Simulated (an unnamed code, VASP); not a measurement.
# BAs: VASP beside the unnamed code, part 2 of 2

Aim: how closely do two programs agree when they are given the same cell, functional and k mesh?

VASP 6.6.1 and the unnamed code.

So far: The structure; VASP: G0W0 gap, PBE.

### Step 3. The unnamed code: G0W0 gap, PBE

Level of this step: the unnamed code beside VASP: G0W0 on Kohn-Sham DFT, plane waves, PBE, G0W0 (unnamed code).

The unnamed code runs on its default PAW (the set named soft_2) files.

The same cell, functional and mesh now go to the unnamed code, which takes its cutoff from its data sets.

input.yaml

```yaml
crystal:
  lattice:
    - [0.0, 2.3885, 2.3885]
    - [2.3885, 0.0, 2.3885]
    - [2.3885, 2.3885, 0.0]
  atoms:
    - { symbol: B, position: [0.0, 0.0, 0.0] }
    - { symbol: As, position: [0.25, 0.25, 0.25] }
hamiltonian:
  xc: pbe
  pseudopotentials: { kind: paw }
kpoints:
  mp_grid: { grid: [8, 8, 8] }
scf:
  occupations: { method: fixed }
gw:
  n_empty_bands: 60
  ecut_chi: 100.0
  qp_bands: [v2, c2]
  qp_kpoints: band_edges
  screening: { model: contour_deformation }
```

The run is started by

```
$ dft run input.yaml --threads 4 --pin off --max-ram 9216MiB --backend cpu --events-out ev --progress --plain --runs-dir out
```

Numbers of over 12 decimals in the logs are rounded to 6 here.

The program printed:

```text
Engine: dft, x86_64-unknown-linux-gnu
Pseudopotentials: kind: paw
Pseudopotential: B, paw, valence charge 3, recommended cutoff 420 eV (normal), B.paw
Pseudopotential: As, paw, valence charge 15, recommended cutoff 420 eV (normal), As.paw
Functional definition: PBE
  parameter kappa = 0.804
  parameter beta = 0.066725
  exchange = pbe_x(kappa = kappa, mu = beta*pi^2/3)
  correlation = pbe_c(beta = beta)
Crystal: 2 atoms, lattice volume = 27.252 Å³
Basis set: ecut = 420 eV, 531 PW (Γ)
Bands: 13, of which v1, the nominal top of the filled ones, is band 9 counted from 1 (8 counted from 0)
Symmetry: 24 space group operations
Space group: F-43m (ITA 216), of the structure as read, at distance tolerance 3.0e-5 Å
k-points: 29 of 512 (time reversal used)
Non-local potential: B, projectors of the file, l = 0: 2, l = 1: 2, l = 2: 1
Non-local potential: As, projectors of the file, l = 0: 2, l = 1: 2, l = 2: 3, l = 3: 1
PAW form: soft (Blöchl's): semilocal exchange-correlation on the pseudo side does not see the compensation charge
PAW one-centre angular grid: B, 110 points (default); XC on 64 Gauss nodes
PAW one-centre angular grid: As, 590 points (default); XC on 64 Gauss nodes
Initial density: superposition of atomic densities (neutral atoms: chi_scale 0, normalization atom), corrected by the library's trained network
Initial wavefunctions: pseudopotential atomic-orbital guess
Functional: x = pbe(κ = 0.804, μ = 0.219515), c = pbe(β = 0.066725)
SCF iter   1: F=—  HF=-5012.098027 eV  |F-HF|=—  |Δ(HF+E_count)|=         —  Δρ=8.03e-4  dr2=1.04e-4  ethr=1.77e-3  ⟨swp⟩=4.3  Hψ=1882  notcnv=0  defer=38
preconditioner: auto → none  [insulator: Δε(μ)=1.198 eV  Ē_g=12.415 eV  n_scr=8 (ndim 8)  ℏωp=20.1 eV  f_vac=0.001  ε∞_Penn≈3.6]
SCF iter   2: F=—  HF=-5012.098046 eV  |F-HF|=—  |Δ(HF+E_count)|=   1.90e-5  Δρ=4.38e-4  dr2=3.14e-5  ethr=5.78e-7  ⟨swp⟩=2.7  Hψ=893  notcnv=0  defer=52
SCF iter   3: F=—  HF=-5012.098072 eV  |F-HF|=—  |Δ(HF+E_count)|=   2.53e-5  Δρ=2.36e-4  dr2=5.17e-6  ethr=1.74e-7  ⟨swp⟩=2.0  Hψ=607  notcnv=0  defer=12
SCF iter   4: F=—  HF=-5012.098094 eV  |F-HF|=—  |Δ(HF+E_count)|=   2.20e-5  Δρ=5.50e-5  dr2=7.73e-7  ethr=2.87e-8  ⟨swp⟩=2.8  Hψ=637  notcnv=0  defer=55
iter 5 did not close the SCF: its close was put off for the readings that it lacked (scf_convergence_deferred on its scf_iter line)
SCF iter   5: F=-5012.098094 eV  HF=-5012.098094 eV  |F-HF|=1.51e-8  |Δ(HF+E_count)|=   5.05e-7  Δρ=1.04e-5  dr2=3.91e-8  ethr=4.29e-9  ⟨swp⟩=2.0  Hψ=638  notcnv=0  defer=56
SCF iter   6: F=-5012.098094 eV  HF=-5012.098094 eV  |F-HF|=4.03e-9  |Δ(HF+E_count)|=   5.20e-9  Δρ=3.79e-6  dr2=3.70e-9  ethr=2.17e-10  ⟨swp⟩=3.1  Hψ=1483  notcnv=0
SCF 1 converged in 6 iterations: F = -5012.098094 eV  dr2 = 3.70e-9
  greatest PAW one-centre occupation: 0.999 electrons in one spin orbital (limit 2), on the As atom at site 1 (counted from 0), in its partial waves of l = 2
NSCF: frozen V_eff on 29 k-points
G₀W₀ screening: q 1/29
G₀W₀ screening: q 2/29 (q-point 23)
G₀W₀ screening: q 3/29 (q-point 26)
G₀W₀ screening: q 4/29 (q-point 7)
G₀W₀ screening: q 5/29 (q-point 8)
G₀W₀ screening: q 6/29 (q-point 9)
G₀W₀ screening: q 7/29 (q-point 10)
G₀W₀ screening: q 8/29 (q-point 11)
G₀W₀ screening: q 9/29 (q-point 14)
G₀W₀ screening: q 10/29 (q-point 15)
G₀W₀ screening: q 11/29 (q-point 16)
G₀W₀ screening: q 12/29 (q-point 19)
G₀W₀ screening: q 13/29 (q-point 22)
G₀W₀ screening: q 14/29 (q-point 24)
G₀W₀ screening: q 15/29 (q-point 25)
G₀W₀ screening: q 16/29 (q-point 27)
G₀W₀ screening: q 17/29 (q-point 12)
G₀W₀ screening: q 18/29 (q-point 17)
G₀W₀ screening: q 19/29 (q-point 20)
G₀W₀ screening: q 20/29 (q-point 28)
G₀W₀ screening: q 21/29 (q-point 2)
G₀W₀ screening: q 22/29 (q-point 3)
G₀W₀ screening: q 23/29 (q-point 4)
G₀W₀ screening: q 24/29 (q-point 6)
G₀W₀ screening: q 25/29 (q-point 13)
G₀W₀ screening: q 26/29 (q-point 18)
G₀W₀ screening: q 27/29 (q-point 29)
G₀W₀ screening: q 28/29 (q-point 5)
G₀W₀ screening: q 29/29 (q-point 21)
G₀W₀ self-energy: k 1/13
G₀W₀ self-energy: k 2/13
G₀W₀ self-energy: k 3/13
G₀W₀ self-energy: k 4/13
G₀W₀ self-energy: k 5/13
G₀W₀ self-energy: k 6/13
G₀W₀ self-energy: k 7/13
G₀W₀ self-energy: k 8/13
G₀W₀ self-energy: k 9/13
G₀W₀ self-energy: k 10/13
G₀W₀ self-energy: k 11/13
G₀W₀ self-energy: k 12/13
G₀W₀ self-energy: k 13/13
SCF converged after 6 iterations
Free energy (F): -5012.098094 eV
Harris-Foulkes:  -5012.098094 eV  (|F-HF|=4.03e-9)
Internal energy: -5012.098094 eV  (E = F + TS)
E sigma→0 (E₀):  -5012.098094 eV
Fermi energy:    11.126705 eV
--- Per-component energies (eV) ---
  E_band       = -210.269716
  E_kinetic    = 152.093857
  E_local      = -1693.940706  (includes V_loc(G=0)·N_el)
  E_nonlocal   = -657.796712
  E_hartree    = 940.052501
  E_xc         = -111.431787
  E_vxc        = -117.663810  (∫ρ·V_xc dr)
  E_paw        = -1915.300257  (= ΣΔE_a)
  E_vpaw       = 226.935444  (= ΣTr[D̂ρ^β])
  E_aug_tail   = 0.000007  (compensation charges beyond the density's cutoff)
  E_ewald      = -1725.774997
  E_smearing   = -0.000000  (= −TS)
  E_closure    = 0.000000  (closes the sum)
  Σ components = -5012.098094   (vs F -5012.098094, Δ=0.00e0)
--- Band table (eV; the first three rows and the last of 29) ---
  k-point 0: bands = [... 5 lower, -4.2770, 11.1267, 11.1267, 11.1267, 14.4073, 14.4073, 14.4073, 15.8003]
  k-point 1: bands = [... 5 lower, -4.0209, 9.1629, 10.6890, 10.6890, 14.5218, 14.9846, 14.9846, 17.0810]
  k-point 2: bands = [... 5 lower, -3.2753, 6.1921, 9.9790, 9.9790, 14.1913, 15.7861, 15.7861, 19.0311]
  k-point 28: bands = [... 5 lower, 0.0640, 3.0745, 5.6456, 5.9402, 16.3925, 17.0683, 17.9428, 18.1740]
--- G₀W₀: contour deformation, 7 samples at zero and on the imaginary axis and 2 off it, 512 q-points, 60 empty bands' worth ---
  eigenvalues of the whole cell's RPA ε∞ on this k-mesh (on a slab, of 1 + 4πα/V) = 9.5981, 9.5981, 9.5981; static W/v taken at q = 0 is 0.104187
  bands read: the sum over 69 bands ends inside a degenerate multiplet in 4 slots, whose members it reads at an even weight; the widest, k=3: bands 69 to 70 (counted from 1) at 1/2 each
  gw.qp_kpoints: band_edges: 13 of 29 stored k-points solved, in 1 pass; an edge of the gap read off the rows below is read off those points alone
    valence top: of the k-points left out ik 10 came nearest to being solved in a further pass, in band 9 (counted from 1, as in the quasiparticle table): it holds the edge there only if its correction is more favourable than any solved in that band by at least 1.195 eV; those differ by 0.267 eV
    conduction bottom: of the k-points left out ik 13 came nearest to being solved in a further pass, in band 10 (counted from 1, as in the quasiparticle table): it holds the edge there only if its correction is more favourable than any solved in that band by at least 0.764 eV; those differ by 0.429 eV
    ik  band        ε_KS         Σx   Σc(E_QP)       V_xc       Z   E_QP_lin       E_QP  E_QP is
     0     8     11.1267   -16.3543     0.9660   -15.0488  0.7955    10.7867    10.7873  root
     0     9     11.1267   -16.3543     0.9660   -15.0488  0.7955    10.7867    10.7873  root
     0    10     14.4073    -9.2097    -4.1703   -13.8104  0.7947    14.8392    14.8377  root
     0    11     14.4073    -9.2097    -4.1703   -13.8104  0.7947    14.8392    14.8377  root
     1     8     10.6890   -16.2813     1.0785   -14.8440  0.7940    10.3295    10.3303  root
     1     9     10.6890   -16.2813     1.0785   -14.8440  0.7940    10.3295    10.3303  root
     1    10     14.5218    -9.5531    -4.3580   -14.3929  0.7909    15.0058    15.0036  root
     1    11     14.9846    -9.1854    -4.3620   -13.9998  0.7900    15.4389    15.4369  root
     2     8      9.9790   -16.4321     1.3771   -14.6484  0.7902     9.5712     9.5724  root
     2     9      9.9790   -16.4321     1.3771   -14.6484  0.7902     9.5712     9.5724  root
     2    10     14.1913    -9.8337    -4.3629   -14.6652  0.7916    14.6618    14.6599  root
     2    11     15.7861    -8.7124    -4.7082   -13.8901  0.7832    16.2582    16.2556  root
     3     8      9.4799   -16.6210     1.6135   -14.5645  0.7870     9.0354     9.0369  root
     3     9      9.4799   -16.6210     1.6135   -14.5645  0.7870     9.0354     9.0369  root
     3    10     13.9135   -10.0348    -4.3207   -14.8082  0.7926    14.3679    14.3661  root
     3    11     15.9689    -8.1431    -4.7765   -13.3505  0.7845    16.4021    16.3998  root
     4     8      9.3071   -16.6951     1.6968   -14.5428  0.7858     8.8499     8.8516  root
     4     9      9.3071   -16.6951     1.6968   -14.5428  0.7858     8.8499     8.8516  root
     4    10     13.8161   -10.1139    -4.3053   -14.8673  0.7930    14.2660    14.2643  root
     4    11     15.9209    -7.9462    -4.7551   -13.1107  0.7865    16.3322    16.3302  root
     5     8      9.9667   -16.1697     1.2933   -14.4754  0.7907     9.5647     9.5658  root
     5     9      9.9667   -16.1697     1.2933   -14.4754  0.7907     9.5647     9.5658  root
     5    10     13.7096    -8.8048    -4.0454   -13.2315  0.7982    14.0920    14.0909  root
     5    11     15.9387    -9.2311    -4.6515   -14.3710  0.7815    16.4299    16.4271  root
[...]
23     8      6.5720   -17.0766     2.7231   -13.7807  0.7563     5.9948     5.9991  root
    23     9      8.0586   -16.4448     2.0738   -13.8418  0.7766     7.5264     7.5294  root
    23    10     15.1041    -8.0716    -4.6694   -13.1599  0.7875    15.5249    15.5230  root
    23    11     15.8974    -8.1306    -4.7703   -13.2382  0.7858    16.2360    16.2347  root
    28     8      5.6456   -16.3867     2.9892   -12.7756  0.7468     5.0179     5.0238  root
    28     9      5.9402   -16.3187     2.8977   -12.8145  0.7497     5.3282     5.3336  root
    28    10     16.3925    -6.7229    -5.0407   -12.0783  0.7765    16.7085    16.7072  root
    28    11     17.0683    -7.8086    -5.7462   -14.1911  0.7537    17.7105    17.7045  root
```

Run time: 29 s. Hardware: 4 threads of Intel Xeon Platinum 8488C (Sapphire Rapids), shared host; peak memory 0.4 GiB.

In the SCF lines HF is the Harris–Foulkes energy and dr2 the Hartree energy of the density residual, in eV; the loop may stop once dr2 is under the threshold and the program's other checks hold. Hψ counts applications of the Hamiltonian.

### Step 4. Comparison

Known differences besides the potentials themselves: the two programs' PAW sets differ in cores and partial waves; the data sets hold 18 valence electrons in the unnamed code (default PAW (the set named soft_2) files) and 8 in VASP; the cutoff is 420 eV in the unnamed code and 340 eV in VASP; VASP leaves aspherical gradient terms in its spheres out (LASPH is not set), the unnamed code keeps them; the unnamed code integrates over frequency by contour deformation, VASP on a grid of NOMEGA points. Total energies have different zeros and are not compared.

Compared:

| quantity | unnamed code | VASP | difference |
| --- | --- | --- | --- |
| G0W0 gap on the mesh (eV) | 1.74 | 1.68 | +0.06 |
| PBE gap under it (eV) | 1.20 | 1.18 | +0.02 |

### Step 5. Outcome

```json
{"difference in G0W0 gap on the mesh (G0W0 gap, PBE)": "0.055 eV"}
```

What this shows: The difference in G0W0 gap on the mesh is 0.055 eV (G0W0 gap, PBE), within the 0.15 eV picked in this series as the mark of a large difference. Such differences can come from data sets, numerical settings and the points named under the comparisons, not from the functional's error against experiment.

[Lines on the potential files, build, host, timing and source positions are cut from VASP's logs without a mark.]

[Logs are printed without paths, hosts, clocks, repeated set-up lines and the standing remarks that a program may print on its own settings, such as how far it seeks lower states.]

[Hosts, paths, dates, database ids (printed as entryN), source tags and the programs' standing remarks are cut or masked in the printed files.]
